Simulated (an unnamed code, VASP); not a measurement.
# Cross-check of GaP between VASP and the unnamed code, part 2 of 2

Wanted: the spread between two codes on one cell, functional and k mesh. The structure shown comes from an earlier run, which isn't shown and may have moved the atoms alone.

VASP 6.6.1 and the unnamed code.

So far: Set-up; the unnamed code: elastic constants, LDA.

## (3) VASP: elastic constants, LDA

Level of this step: LDA; plane waves and PAW (Ga_d, P) (VASP).

The same cell, functional (in two slightly different forms) and mesh now go to VASP, with its own data sets.

Lines of VASP's logs that name or quote its potential files are left out.

Contents of INCAR:

```
SYSTEM = GaP
PREC = Accurate
ENCUT = 500
EDIFF = 1E-08
NELM = 120
ISMEAR = 0
SIGMA = 0.01
LREAL = .FALSE.
ALGO = Normal
GGA = PW92
NBANDS = 15
LORBIT = 11
LWAVE = .FALSE.
LCHARG = .FALSE.
ISIF = 3
IBRION = 6
NFREE = 2
POTIM = 0.015
NSW = 1
LASPH = .TRUE.
GGA_COMPAT = .FALSE.
EFERMI = MIDGAP
KPAR = 2
```

Contents of POSCAR:

```
GaP
1.0
   -2.6600617036      0.0000000000      2.6600617036
    0.0000000000      2.6600617036      2.6600617036
   -2.6600617036      2.6600617036      0.0000000000
Ga P
1 1
Direct
    0.0000000000      0.0000000000      0.0000000000
    0.2500000000      0.2500000000      0.2500000000
```

Contents of KPOINTS:

```
Automatic mesh
0
Gamma
12 12 12
0 0 0
```

PAW data sets: Ga_d and P (LDA family, release 64).

Run with:

```bash
$ mpirun -np 2 vasp_std
```

What it wrote:

```text
[banner, memory and clock lines left out]
running    2 mpi-ranks, on    1 nodes
 distrk:  each k-point on    1 cores,    2 groups
 distr:  one band on    1 cores,    1 groups

 POSCAR found type information on POSCAR GaP
 POSCAR found :  2 types and       2 ions
|                                                                             |
|               ----> ADVICE to this user running VASP <----                  |
|                                                                             |
|     You enforced a specific xc type in the INCAR file but a different       |
|     [... a line on the potential file left out ...]
|     I HOPE YOU KNOW WHAT YOU ARE DOING!                                     |
|                                                                             |

 LDA part: xc-table for (Slater(with rela. corr.)+PW92), standard interpolation
 POSCAR, INCAR and KPOINTS ok, starting setup
 FFT: planning ... GRIDC
 FFT: planning ... GRID_SOFT
 FFT: planning ... GRID
 WAVECAR not read
 entering main loop
       N       E                     dE             d eps       ncg     rms          rms(c)
DAV:   1     0.780324928126E+02    0.78032E+02   -0.88840E+03  2263   0.174E+03
DAV:   2    -0.463311779000E+01   -0.82666E+02   -0.78483E+02  2426   0.316E+02
DAV:   3    -0.106870714735E+02   -0.60540E+01   -0.60299E+01  2762   0.681E+01
DAV:   4    -0.107819249811E+02   -0.94854E-01   -0.94827E-01  2550   0.923E+00
DAV:   5    -0.107840239017E+02   -0.20989E-02   -0.20986E-02  2837   0.123E+00    0.470E+00
DAV:   6    -0.104903166707E+02    0.29371E+00   -0.39511E-01  3308   0.119E+01    0.305E+00
DAV:   7    -0.104347889653E+02    0.55528E-01   -0.10395E-01  2863   0.243E+00    0.112E+00
DAV:   8    -0.104302730947E+02    0.45159E-02   -0.13005E-02  2770   0.135E+00    0.243E-01
DAV:   9    -0.104302219562E+02    0.51138E-04   -0.11030E-03  3126   0.430E-01    0.631E-02
DAV:  10    -0.104302145463E+02    0.74099E-05   -0.57876E-05  3274   0.999E-02    0.237E-02
DAV:  11    -0.104302203287E+02   -0.57823E-05   -0.97340E-06  2779   0.457E-02    0.817E-03
DAV:  12    -0.104302200983E+02    0.23033E-06   -0.55569E-07  2927   0.879E-03    0.529E-03
DAV:  13    -0.104302200755E+02    0.22873E-07   -0.19574E-07  2811   0.470E-03    0.888E-04
DAV:  14    -0.104302200746E+02    0.86038E-09   -0.10130E-08  1821   0.124E-03
   1 F= -.10430220E+02 E0= -.10430220E+02  d E =0.000000E+00
[... from here on, the cycles between the ionic steps are left out ...]
   2 F= -.10440058E+02 E0= -.10440058E+02  d E =0.000000E+00
   3 F= -.10411943E+02 E0= -.10411943E+02  d E =0.000000E+00
   9 F= -.10427320E+02 E0= -.10427320E+02  d E =0.000000E+00
  10 F= -.10427320E+02 E0= -.10427320E+02  d E =0.000000E+00
  11 F= -.10427320E+02 E0= -.10427320E+02  d E =0.000000E+00
  12 F= -.10427320E+02 E0= -.10427320E+02  d E =0.000000E+00
  13 F= -.10427320E+02 E0= -.10427320E+02  d E =0.000000E+00
  14 F= -.10428929E+02 E0= -.10428929E+02  d E =0.000000E+00
  15 F= -.10428929E+02 E0= -.10428929E+02  d E =0.000000E+00
  16 F= -.10428921E+02 E0= -.10428921E+02  d E =0.000000E+00
 Finite differences progress:
  Degree of freedom:   8/  8
  Displacement:        1/  2
  Total:              15/ 16
 bond charge predicted
       N       E                     dE             d eps       ncg     rms          rms(c)
DAV:   1    -0.104272819821E+02    0.16390E-02   -0.25220E-01  8442   0.224E+00    0.184E-01
DAV:   2    -0.104290432336E+02   -0.17613E-02   -0.20768E-02 10905   0.936E-01    0.903E-02
DAV:   3    -0.104289269436E+02    0.11629E-03   -0.44416E-04 11057   0.197E-01    0.315E-02
DAV:   4    -0.104289220684E+02    0.48752E-05   -0.63479E-05 10947   0.735E-02    0.899E-03
DAV:   5    -0.104289209715E+02    0.10969E-05   -0.95306E-06  9733   0.253E-02    0.530E-03
DAV:   6    -0.104289210567E+02   -0.85229E-07   -0.53500E-07 10867   0.616E-03    0.147E-03
DAV:   7    -0.104289210266E+02    0.30120E-07   -0.14497E-07 10581   0.297E-03    0.246E-04
DAV:   8    -0.104289210270E+02   -0.34743E-09   -0.18946E-08  9362   0.973E-04
  17 F= -.10428921E+02 E0= -.10428921E+02  d E =0.000000E+00
 Finite differences progress:
  Degree of freedom:   8/  8
  Displacement:        2/  2
  Total:              16/ 16
```

Parts of OUTCAR (step 3):

```text
ion  position               nearest neighbor table
   1  0.000  0.000  0.000-   2 2.30   2 2.30   2 2.30   2 2.30
   2  0.250  0.250  0.250-   1 2.30   1 2.30   1 2.30   1 2.30

  LATTYP: Found a face centered cubic cell.
 ALAT       =     5.3201234072

 Subroutine GETGRP returns: Found 24 space group operations
 (whereof 24 operations were pure point group operations)

The static configuration has the point symmetry T_d .

 Found     72 irreducible k-points:

   k-points           NKPTS =     72   k-points in BZ     NKDIM =     72   number of bands    NBANDS=     15

   dimension x,y,z NGX =    28 NGY =   28 NGZ =   28
   dimension x,y,z NGXF=    56 NGYF=   56 NGZF=   56

   ENCUT  =  500.0 eV  36.75 Ry    6.06 a.u.   6.86  6.86  6.86*2*pi/ulx,y,z

   NELECT =      18.0000    total number of electrons

 k-points in reciprocal lattice and weights: Automatic mesh
   0.00000000  0.00000000  0.00000000       0.001
   0.08333333  0.00000000  0.00000000       0.005
   0.16666667  0.00000000  0.00000000       0.005
   0.25000000  0.00000000  0.00000000       0.005
   0.33333333  0.00000000  0.00000000       0.005
   0.41666667  0.00000000  0.00000000       0.005
   0.50000000  0.00000000  0.00000000       0.002
   0.08333333  0.08333333  0.00000000       0.003
   0.16666667  0.08333333  0.00000000       0.014
[...]
-0.33333333  0.50000000  0.16666667       0.007
  -0.25000000  0.50000000  0.25000000       0.003

 average (electrostatic) potential at core
       1 -65.9019       2 -83.9168

 E-fermi :   5.9663

 k-point     1 :       0.0000    0.0000    0.0000
  band No.  band energies     occupation
    ...
      5      -9.4488      2.00000
      6      -7.7927      2.00000
      7       5.2374      2.00000
      8       5.2866      2.00000
      9       5.3335      2.00000
     10       7.5321      0.00000
     11       9.0292      0.00000
     12       9.0555      0.00000
     13       9.0844      0.00000
     14      14.1136      0.00000
    ...

 k-point     2 :       0.0833    0.0000    0.0000
  band No.  band energies     occupation
    ...
      5      -9.4489      2.00000
      6      -7.6930      2.00000
      7       4.3388      2.00000
      8       5.1424      2.00000
      9       5.2046      2.00000
     10       7.9434      0.00000
     11       9.2198      0.00000
     12       9.2560      0.00000
     13       9.3438      0.00000
     14      14.5918      0.00000
    ...

 k-point     3 :       0.1667    0.0000    0.0000
  band No.  band energies     occupation
    ...
      5      -9.4488      2.00000
      6      -7.4008      2.00000
      7       2.7623      2.00000
      8       4.8443      2.00000
      9       4.9070      2.00000
     10       7.8744      0.00000
     11       9.6344      0.00000
     12       9.6877      0.00000
     13      10.4654      0.00000
     14      14.2531      0.00000
    ...

  Total        0.9341287      0.9373845      0.9373845      0.0000000     -0.1477314      0.0000000
  in kB       39.7568688     39.8954356     39.8954356      0.0000000     -6.2875052      0.0000000
  external PRESSURE =      39.8492467 kB  Pullay stress =       0.0000000 kB

  energy-cutoff  :      500.00
  volume of cell :       37.64
      direct lattice vectors                 reciprocal lattice vectors
    -2.660061704  0.000000000  2.660061704    -0.187965565 -0.187965565  0.187965565
     0.000000000  2.660061704  2.660061704     0.187965565  0.187965565  0.187965565
    -2.660061704  2.660061704  0.000000000    -0.187965565  0.187965565 -0.187965565

 POSITION                                       TOTAL-FORCE (eV/Angst)
 -----------------------------------------------------------------------------------
      0.00000      0.00000      0.00000        -0.173231      0.000000      0.000000
     -1.34503      1.33003      1.33003         0.173231      0.000000      0.000000
 -----------------------------------------------------------------------------------
    total drift:                               -0.000002      0.000000      0.000000

  FREE ENERGIE OF THE ION-ELECTRON SYSTEM (eV)
  ---------------------------------------------------
  free  energy   TOTEN  =       -10.4289210270 eV

  energy  without entropy=      -10.4289210270  energy(sigma->0) =      -10.42892103

  SYMMETRIZED ELASTIC MODULI (kBar)
 Direction    XX          YY          ZZ          XY          YZ          ZX
 --------------------------------------------------------------------------------
 XX        1554.1167    769.3271    769.3271      0.0000     -0.0000      0.0000
 YY         769.3271   1554.1167    769.3271     -0.0000     -0.0000      0.0000
 ZZ         769.3271    769.3271   1554.1167      0.0000      0.0000      0.0000
 XY           0.0000     -0.0000      0.0000   1099.0900      0.0000      0.0000
 YZ          -0.0000     -0.0000      0.0000      0.0000   1099.0900      0.0000
 ZX           0.0000      0.0000      0.0000      0.0000      0.0000   1099.0900
 --------------------------------------------------------------------------------

 Eigenvectors and eigenvalues of the dynamical matrix
 ----------------------------------------------------

   1 f  =   11.466478 THz    72.046009 2PiTHz  382.480550 cm-1    47.421523 meV
             X         Y         Z           dx          dy          dz
      0.000000  0.000000  0.000000     0.000000    0.554028    0.000000
     -1.330031  1.330031  1.330031     0.000000   -0.832498    0.000000

   2 f  =   11.466478 THz    72.046009 2PiTHz  382.480550 cm-1    47.421523 meV
             X         Y         Z           dx          dy          dz
      0.000000  0.000000  0.000000    -0.554028    0.000000    0.000000
     -1.330031  1.330031  1.330031     0.832498    0.000000    0.000000

   3 f  =   11.466478 THz    72.046009 2PiTHz  382.480550 cm-1    47.421523 meV
             X         Y         Z           dx          dy          dz
      0.000000  0.000000  0.000000     0.000000    0.000000   -0.554028
     -1.330031  1.330031  1.330031     0.000000    0.000000    0.832498

   4 f/i=    0.008061 THz     0.050647 2PiTHz    0.268875 cm-1     0.033336 meV
             X         Y         Z           dx          dy          dz
      0.000000  0.000000  0.000000     0.832498    0.000000    0.000000
     -1.330031  1.330031  1.330031     0.554028    0.000000    0.000000

   5 f/i=    0.008061 THz     0.050647 2PiTHz    0.268875 cm-1     0.033336 meV
             X         Y         Z           dx          dy          dz
      0.000000  0.000000  0.000000     0.000000   -0.832498    0.000000
     -1.330031  1.330031  1.330031     0.000000   -0.554028    0.000000

   6 f/i=    0.008061 THz     0.050647 2PiTHz    0.268875 cm-1     0.033336 meV
             X         Y         Z           dx          dy          dz
      0.000000  0.000000  0.000000     0.000000    0.000000    0.832498
     -1.330031  1.330031  1.330031     0.000000    0.000000    0.554028

 ELASTIC MODULI CONTR FROM IONIC RELAXATION (kBar)
 Direction    XX          YY          ZZ          XY          YZ          ZX
 --------------------------------------------------------------------------------
 XX          -0.0000      0.0000      0.0000      0.0000      0.0000      0.0000
 YY           0.0000     -0.0000      0.0000      0.0000      0.0000      0.0000
 ZZ           0.0000      0.0000     -0.0000     -0.0000      0.0000      0.0000
 XY           0.0000      0.0000     -0.0000   -358.0707      0.0000      0.0000
 YZ           0.0000      0.0000      0.0000      0.0000   -358.0707      0.0000
 ZX           0.0000      0.0000      0.0000      0.0000      0.0000   -358.0707
 --------------------------------------------------------------------------------

 TOTAL ELASTIC MODULI (kBar)
 Direction    XX          YY          ZZ          XY          YZ          ZX
 --------------------------------------------------------------------------------
 XX        1554.1167    769.3271    769.3271      0.0000     -0.0000      0.0000
 YY         769.3271   1554.1167    769.3271     -0.0000     -0.0000      0.0000
 ZZ         769.3271    769.3271   1554.1167     -0.0000      0.0000      0.0000
 XY           0.0000     -0.0000     -0.0000    741.0193      0.0000      0.0000
 YZ          -0.0000     -0.0000      0.0000      0.0000    741.0193      0.0000
 ZX           0.0000      0.0000      0.0000      0.0000      0.0000    741.0193
 --------------------------------------------------------------------------------

 total charge
# of ion       s       p       d       tot
------------------------------------------
    1        0.883   0.941  10.026  11.851
    2        1.021   1.561   0.000   2.582
--------------------------------------------------
tot          1.904   2.502  10.026  14.433

[... 3 further parts left out ...]
```

The last energy, forces, stress and levels in OUTCAR belong to the last displaced cell, not to the cell of POSCAR.

Levels, forces or a CONTCAR printed for this step are those of its last displaced cell, not of the structure at rest.

## (4) Differences

Known differences besides the potentials themselves: fixed occupations in the unnamed code, narrow Gaussian smearing in VASP; the cutoff is 1088.46 eV in the unnamed code and 500 eV in VASP; VASP's log shows a relativistic correction to its local exchange, the unnamed code's none; VASP takes each elastic constant from one size of strain, the unnamed code from those that its log lists. Total energies have different zeros and are not compared.

Both answers:

```csv
quantity,unnamed code,VASP,difference
C11 (GPa),158.6,155.4,+2.05 %
C22 (GPa),158.6,155.4,+2.05 %
C33 (GPa),158.6,155.4,+2.05 %
C12 (GPa),79.7,76.9,+3.65 %
C13 (GPa),79.7,76.9,+3.65 %
C23 (GPa),79.7,76.9,+3.65 %
C44 (GPa),73.7,74.1,-0.59 %
C55 (GPa),73.7,74.1,-0.59 %
C66 (GPa),73.7,74.1,-0.59 %
```

## (5) Outcome

| Item | Value |
| --- | --- |
| difference in C12 (elastic constants, LDA) | 3.6 % |

**Reading.** The difference in C12 is 3.6 % (elastic constants, LDA), within the 5 % picked in this series as the mark of a large difference. How closely two codes agree says nothing of how well the functional describes the real material.

## Going back: elastic constants of a cell under stress

The cell of VASP's elastic run in step 3 isn't at equilibrium: it stands at a pressure of 4.0 GPa. IBRION = 6 differentiates the stress times the volume, which gives the slope of stress against strain only at zero stress. Otherwise the constants that change the volume, C11 to C33, come out too low in a compressed cell and too high in a stretched one, each by about the size of the stress along its axis, and VASP doesn't warn of it.

The slopes can be measured directly. The cell is stretched and compressed by 1 % along x, y and z, the atoms are relaxed in each of the six cells, and the stresses are differenced. Six more cells at 0.5 % test the step. Changes to INCAR:

```diff
-ISIF = 3
+ISIF = 2
-IBRION = 6
+IBRION = 2
-NFREE = 2
-POTIM = 0.015
-NSW = 1
+NSW = 40
-KPAR = 2
+KPAR = 4
+EDIFFG = -0.002
```

KPAR shares the k points among the ranks. The first run was on 2 MPI ranks of Intel Xeon Platinum 8259CL at 2.50GHz (Skylake/Cascade Lake), shared host. The new runs used another build of VASP 6.6.1, on 4 MPI ranks of AMD EPYC (Zen 3) in a virtual machine, shared host. In GPa, with Cij and Cji averaged:

| constant | first run | from ±1 % | from ±0.5 % | unnamed code |
| --- | --- | --- | --- | --- |
| C11 | 155.4 | 159.2 | 159.2 | 158.6 |
| C12 | 76.9 | 81.0 | 81.0 | 79.7 |
| mean of the nine (Voigt bulk modulus) | 103.1 | 107.1 | 107.0 | 106.0 |

Halving the strain moves no constant by more than 0.1 GPa. On average the direct constants lie 4.0 GPa above the first ones, close to the 4.0 GPa expected from the pressure. The unnamed code's mean less VASP's goes from +2.9 to -1.0 GPa. The shear constants weren't repeated. Relaxing the cell to zero stress before an elastic run avoids the question.

[Lines on the potential files, build, host, timing and source positions are cut from VASP's logs without a mark.]

[Logs are printed without paths, hosts, clocks, repeated set-up lines and the standing remarks that a program may print on its own settings, such as how far it seeks lower states.]

[Hosts, paths, dates, database ids (printed as entryN), source tags and the programs' standing remarks are cut or masked in the printed files.]

[VASP runs that did not converge can be left out without a line of their own.]
